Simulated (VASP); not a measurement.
# MgAl2C2 (P-3m1): formation energy of the defect C_i (12-fold void), part 3 of 9

Wanted: what the defect C_i (12-fold void) costs in MgAl2C2 (P-3m1) and how the lattice relaxes round it. The start is a computed cell from the Materials Project.

VASP 6.6.1, plane waves and PAW; the level of theory is named at each step.

So far. Step 2 (The host at zero pressure): The run ended after 5 ionic steps, 0.008 eV below its first step, once forces and stress met EDIFFG = -0.02. The relaxed cell has a = 3.377, c = 5.769 Å (conventional setting).

## (3) Screening in the host (continued)

Level of this step: PBEsol; plane waves and PAW (Mg, Al, C) (VASP).

From OUTCAR (step 3):

```text
  LATTYP: Found a hexagonal cell.
 ALAT       =     3.3765110505
 C/A-ratio  =     1.7086613623

The static configuration has the point symmetry D_3d.

 Found     35 irreducible k-points:

   k-points           NKPTS =     35   k-points in BZ     NKDIM =     35   number of bands    NBANDS=     14

   dimension x,y,z NGX =    24 NGY =   24 NGZ =   40
   dimension x,y,z NGXF=    48 NGYF=   48 NGZF=   80

   ENCUT  =  400.0 eV  29.40 Ry    5.42 a.u.   5.51  5.51  9.41*2*pi/ulx,y,z

   NELECT =      16.0000    total number of electrons

  Total       -0.2754656     -0.2754656     -0.2720851      0.0000000      0.0000000     -0.0000000
  in kB       -7.7479503     -7.7479500     -7.6528671      0.0000000      0.0000000     -0.0000000
  external PRESSURE =      -7.7162558 kB  Pullay stress =       0.0000000 kB

  energy-cutoff  :      400.00
  volume of cell :       56.96
      direct lattice vectors                 reciprocal lattice vectors
     3.376511050  0.000000000  0.000000000     0.296163698  0.170990193 -0.000000000
    -1.688255525  2.924144302  0.000000000     0.000000000  0.341980387  0.000000000
     0.000000000  0.000000000  5.769313971     0.000000000 -0.000000000  0.173330834

 POSITION                                       TOTAL-FORCE (eV/Angst)
 -----------------------------------------------------------------------------------
      0.00000      0.00000      0.00000         0.000000      0.000000      0.000000
      1.68826      0.97471      2.02080         0.000000      0.000000     -0.023007
     -0.00000      1.94943      3.74851         0.000000     -0.000000      0.023007
     -0.00000      1.94943      1.55532        -0.000000      0.000000     -0.027906
      1.68826      0.97471      4.21400         0.000000     -0.000000      0.027906
 -----------------------------------------------------------------------------------
    total drift:                                0.000000      0.000000      0.000000

 MACROSCOPIC STATIC DIELECTRIC TENSOR (including local field effects in DFT)
 ------------------------------------------------------
           7.738210    -0.000000    -0.000000
          -0.000000     7.738210     0.000000
          -0.000000     0.000000     8.753538
 ------------------------------------------------------

 PIEZOELECTRIC TENSOR (including local field effects)  for field in x, y, z        (C/m^2)
          XX          YY          ZZ          XY          YZ          ZX
  --------------------------------------------------------------------------------
  x     0.00000     0.00000     0.00000     0.00000     0.00000     0.00000
  y     0.00000     0.00000     0.00000     0.00000     0.00000     0.00000
  z     0.00000     0.00000     0.00000     0.00000     0.00000     0.00000

 BORN EFFECTIVE CHARGES (including local field effects) (in |e|, cummulative output)
 ---------------------------------------------------------------------------------
 ion    1
    1     2.01840    -0.00000    -0.00000
    2    -0.00000     2.01840    -0.00000
    3    -0.00000     0.00000     2.78864
 ion    2
    1     2.25599    -0.00000    -0.00000
    2    -0.00000     2.25599     0.00000
    3    -0.00000     0.00000     1.96391
 ion    3
    1     2.25599    -0.00000    -0.00000
    2    -0.00000     2.25599     0.00000
    3    -0.00000    -0.00000     1.96391
 ion    4
    1    -3.26519     0.00000     0.00000
    2     0.00000    -3.26519     0.00000
    3    -0.00000     0.00000    -3.35823
 ion    5
    1    -3.26519     0.00000     0.00000
    2     0.00000    -3.26519     0.00000
    3     0.00000     0.00000    -3.35823

 Eigenvectors and eigenvalues of the dynamical matrix
 ----------------------------------------------------

   1 f  =   19.519134 THz   122.642336 2PiTHz  651.088226 cm-1    80.724615 meV
             X         Y         Z           dx          dy          dz
      0.000000  0.000000  0.000000    -0.012013    0.000007   -0.000000
      1.688256  0.974715  2.020804     0.396326   -0.000226    0.000000
     -0.000000  1.949430  3.748510     0.396326   -0.000226    0.000000
     -0.000000  1.949430  1.555318    -0.585537    0.000334   -0.000000
      1.688256  0.974715  4.213996    -0.585537    0.000334   -0.000000

   2 f  =   19.519134 THz   122.642334 2PiTHz  651.088216 cm-1    80.724614 meV
             X         Y         Z           dx          dy          dz
      0.000000  0.000000  0.000000     0.000007    0.012013   -0.000000
      1.688256  0.974715  2.020804    -0.000226   -0.396326    0.000000
     -0.000000  1.949430  3.748510    -0.000226   -0.396326    0.000000
     -0.000000  1.949430  1.555318     0.000334    0.585537   -0.000000
      1.688256  0.974715  4.213996     0.000334    0.585537    0.000000

   3 f  =   19.401420 THz   121.902718 2PiTHz  647.161715 cm-1    80.237790 meV
             X         Y         Z           dx          dy          dz
      0.000000  0.000000  0.000000     0.000000   -0.000000    0.000000
      1.688256  0.974715  2.020804     0.386579   -0.000220   -0.000000
     -0.000000  1.949430  3.748510    -0.386579    0.000220    0.000000
     -0.000000  1.949430  1.555318    -0.592078    0.000337    0.000000
      1.688256  0.974715  4.213996     0.592078   -0.000337    0.000000

   4 f  =   19.401420 THz   121.902716 2PiTHz  647.161706 cm-1    80.237789 meV
[...]
0.000000  0.000000  0.000000    -0.000000    0.000000    0.528975
      1.688256  0.974715  2.020804    -0.000000   -0.000000   -0.485914
     -0.000000  1.949430  3.748510     0.000000   -0.000000   -0.485914
     -0.000000  1.949430  1.555318    -0.000000    0.000000    0.352109
      1.688256  0.974715  4.213996    -0.000000    0.000000    0.352109

   7 f  =   11.547165 THz    72.552980 2PiTHz  385.171977 cm-1    47.755217 meV
             X         Y         Z           dx          dy          dz
      0.000000  0.000000  0.000000    -0.000000   -0.000000    0.000000
      1.688256  0.974715  2.020804    -0.000000    0.000000   -0.664292
     -0.000000  1.949430  3.748510     0.000000   -0.000000    0.664292
     -0.000000  1.949430  1.555318    -0.000000    0.000000   -0.242314
      1.688256  0.974715  4.213996     0.000000   -0.000000    0.242314

   8 f  =    9.130454 THz    57.368336 2PiTHz  304.559173 cm-1    37.760508 meV
             X         Y         Z           dx          dy          dz
      0.000000  0.000000  0.000000    -0.000000   -0.000000    0.000000
      1.688256  0.974715  2.020804    -0.592078    0.000337    0.000000
     -0.000000  1.949430  3.748510     0.592078   -0.000337   -0.000000
     -0.000000  1.949430  1.555318    -0.386579    0.000220   -0.000000
      1.688256  0.974715  4.213996     0.386579   -0.000220   -0.000000

   9 f  =    9.130454 THz    57.368335 2PiTHz  304.559168 cm-1    37.760507 meV
             X         Y         Z           dx          dy          dz
      0.000000  0.000000  0.000000     0.000000   -0.000000   -0.000000
      1.688256  0.974715  2.020804    -0.000337   -0.592078   -0.000000
     -0.000000  1.949430  3.748510     0.000337    0.592078    0.000000
     -0.000000  1.949430  1.555318    -0.000220   -0.386579    0.000000
      1.688256  0.974715  4.213996     0.000220    0.386579    0.000000

  10 f  =    8.642400 THz    54.301804 2PiTHz  288.279450 cm-1    35.742080 meV
             X         Y         Z           dx          dy          dz
      0.000000  0.000000  0.000000    -0.000000   -0.000000    0.694594
      1.688256  0.974715  2.020804     0.000000   -0.000000    0.009523
     -0.000000  1.949430  3.748510    -0.000000    0.000000    0.009523
     -0.000000  1.949430  1.555318     0.000000   -0.000000   -0.508605
      1.688256  0.974715  4.213996    -0.000000    0.000000   -0.508605

  11 f  =    6.579860 THz    41.342481 2PiTHz  219.480513 cm-1    27.212103 meV
             X         Y         Z           dx          dy          dz
      0.000000  0.000000  0.000000     0.873011   -0.000497    0.000000
      1.688256  0.974715  2.020804    -0.281364    0.000160   -0.000000
     -0.000000  1.949430  3.748510    -0.281364    0.000160    0.000000
     -0.000000  1.949430  1.555318    -0.199399    0.000114    0.000000
      1.688256  0.974715  4.213996    -0.199399    0.000114    0.000000

  12 f  =    6.579860 THz    41.342481 2PiTHz  219.480509 cm-1    27.212103 meV
             X         Y         Z           dx          dy          dz
      0.000000  0.000000  0.000000     0.000497    0.873011    0.000000
      1.688256  0.974715  2.020804    -0.000160   -0.281364   -0.000000
     -0.000000  1.949430  3.748510    -0.000160   -0.281364    0.000000
     -0.000000  1.949430  1.555318    -0.000114   -0.199399   -0.000000
      1.688256  0.974715  4.213996    -0.000114   -0.199399    0.000000

  13 f/i=    0.001241 THz     0.007795 2PiTHz    0.041383 cm-1     0.005131 meV
             X         Y         Z           dx          dy          dz
      0.000000  0.000000  0.000000    -0.286179   -0.394726    0.000000
      1.688256  0.974715  2.020804    -0.301455   -0.415795    0.000000
     -0.000000  1.949430  3.748510    -0.301455   -0.415795    0.000000
     -0.000000  1.949430  1.555318    -0.201106   -0.277385    0.000000
      1.688256  0.974715  4.213996    -0.201106   -0.277385    0.000000

  14 f/i=    0.001241 THz     0.007795 2PiTHz    0.041383 cm-1     0.005131 meV
             X         Y         Z           dx          dy          dz
      0.000000  0.000000  0.000000    -0.394726    0.286179    0.000000
      1.688256  0.974715  2.020804    -0.415795    0.301455    0.000000
     -0.000000  1.949430  3.748510    -0.415795    0.301455    0.000000
     -0.000000  1.949430  1.555318    -0.277385    0.201106    0.000000
      1.688256  0.974715  4.213996    -0.277385    0.201106    0.000000

  15 f/i=    0.001872 THz     0.011763 2PiTHz    0.062449 cm-1     0.007743 meV
             X         Y         Z           dx          dy          dz
      0.000000  0.000000  0.000000     0.000000    0.000000    0.487570
      1.688256  0.974715  2.020804     0.000000    0.000000    0.513612
     -0.000000  1.949430  3.748510     0.000000    0.000000    0.513612
     -0.000000  1.949430  1.555318     0.000000    0.000000    0.342550
      1.688256  0.974715  4.213996     0.000000    0.000000    0.342550

 MACROSCOPIC STATIC DIELECTRIC TENSOR IONIC CONTRIBUTION
 ------------------------------------------------------
           8.525265    -0.000000     0.000000
          -0.000000     8.525265     0.000000
           0.000000     0.000000    22.029016
 ------------------------------------------------------

 ELASTIC MODULI CONTR FROM IONIC RELAXATION (kBar)
 Direction    XX          YY          ZZ          XY          YZ          ZX
 --------------------------------------------------------------------------------
 XX        -453.9458    271.2978   -118.4957      0.0000    258.1520     -0.0000
 YY         271.2978   -453.9457   -118.4957      0.0000   -258.1520      0.0000
 ZZ        -118.4957   -118.4957   -155.1418      0.0000      0.0000     -0.0000
 XY           0.0000      0.0000      0.0000   -362.6218      0.0000    268.7320
 YZ         258.1520   -258.1520      0.0000      0.0000   -374.1472      0.0000
 ZX          -0.0000      0.0000     -0.0000    268.7320      0.0000   -388.3531
 --------------------------------------------------------------------------------

 PIEZOELECTRIC TENSOR IONIC CONTR  for field in x, y, z        (C/m^2)
          XX          YY          ZZ          XY          YZ          ZX
  --------------------------------------------------------------------------------
  x     0.00000    -0.00000     0.00000    -0.00000    -0.00000     0.00000
  y     0.00000    -0.00000    -0.00000     0.00000    -0.00000    -0.00000
  z    -0.00000     0.00000    -0.00000     0.00000     0.00000    -0.00000

[... 1 part as in an earlier step ...]

[... 3 further parts left out ...]
```

Energies printed during the response cycles are not total energies of the cell.

This step gave:

```yaml
pressure_of_the_cell: -0.7716 GPa
largest_force_of_the_cell: 0.02791 eV/Å
fermi_energy: 6.993 eV
gap_on_the_k_mesh: 1.762 eV
least_direct_gap_on_the_k_mesh: 2.926 eV
```

Electronic dielectric tensor with local fields:

```
7.74 0.00 0.00
0.00 7.74 0.00
0.00 0.00 8.75
```

Ionic part of the static dielectric tensor:

```
 8.53  0.00  0.00
 0.00  8.53  0.00
 0.00  0.00 22.03
```

Born effective charge (e), principal values of the symmetric part by kind of site:

```csv
atom,atoms with these values,low,middle,high,mean
Mg1,1,2.02,2.02,2.79,2.28
Al2,2,1.96,2.26,2.26,2.16
C4,2,-3.36,-3.27,-3.27,-3.30
```

In full for Mg1:

```
2.02 0.00 0.00
0.00 2.02 0.00
0.00 0.00 2.79
```

Lines of the infrared spectrum (strongest = 100):

```
position (cm⁻¹)  lines merged  squared mode dipole, relative
            219             2                             11
            288             1                             46
            305             2                            0.0
            385             1                            0.0
            486             1                             14
            566             1                            0.0
            647             2                            0.0
            651             2                            100
```

The electrons screen with a mean of 8.08 and the ions add 13.03; the sum enters the correction.

Measured cost of this study's runs, whether or not they are used above (VASP), all on 1 × NVIDIA H100 80GB HBM3 with 1 MPI rank × 8 threads of AMD EPYC 7R13 (Zen 3), shared host:

| run | level | formula | atoms | charge | k-mesh | cutoff | wall time |
| --- | --- | --- | --- | --- | --- | --- | --- |
| cell relaxation | PBEsol | MgAl2C2 | 5 | 0 | 6×6×3 | 520 eV | 21 s |
| DFPT phonons and dielectric response | PBEsol | MgAl2C2 | 5 | 0 | 8×8×4 | 400 eV | 4.9 min |
| SCF | PBEsol | MgAl2C2 | 90 | 0 | 2×2×1 | 400 eV | 29 s |
| cell relaxation | PBEsol | C | 2 | 0 | 13×13×13 | 400 eV | 33 s |
| relaxation of atoms | PBEsol, spin-polarised | Mg18Al36C37 | 91 | +1 | 2×2×1 | 400 eV | 4.4 min |

Unfinished runs aren't counted, among them the first leg of a relaxation that had to be continued: 21 min for Mg18Al36C37.

(Continued in part 4 of 9.)

[Lines on the potential files, build, host, timing and source positions are cut from VASP's logs without a mark.]

[Logs are printed without paths, hosts, clocks, repeated set-up lines and the standing remarks that a program may print on its own settings, such as how far it seeks lower states.]

[Hosts, paths, dates, database ids (printed as entryN), source tags and the programs' standing remarks are cut or masked in the printed files.]

[In band tables of VASP the shares of atoms and orbitals are scaled to a sum of 1 inside the atoms' spheres.]

[Runs that stopped without an error message from VASP are left out.]
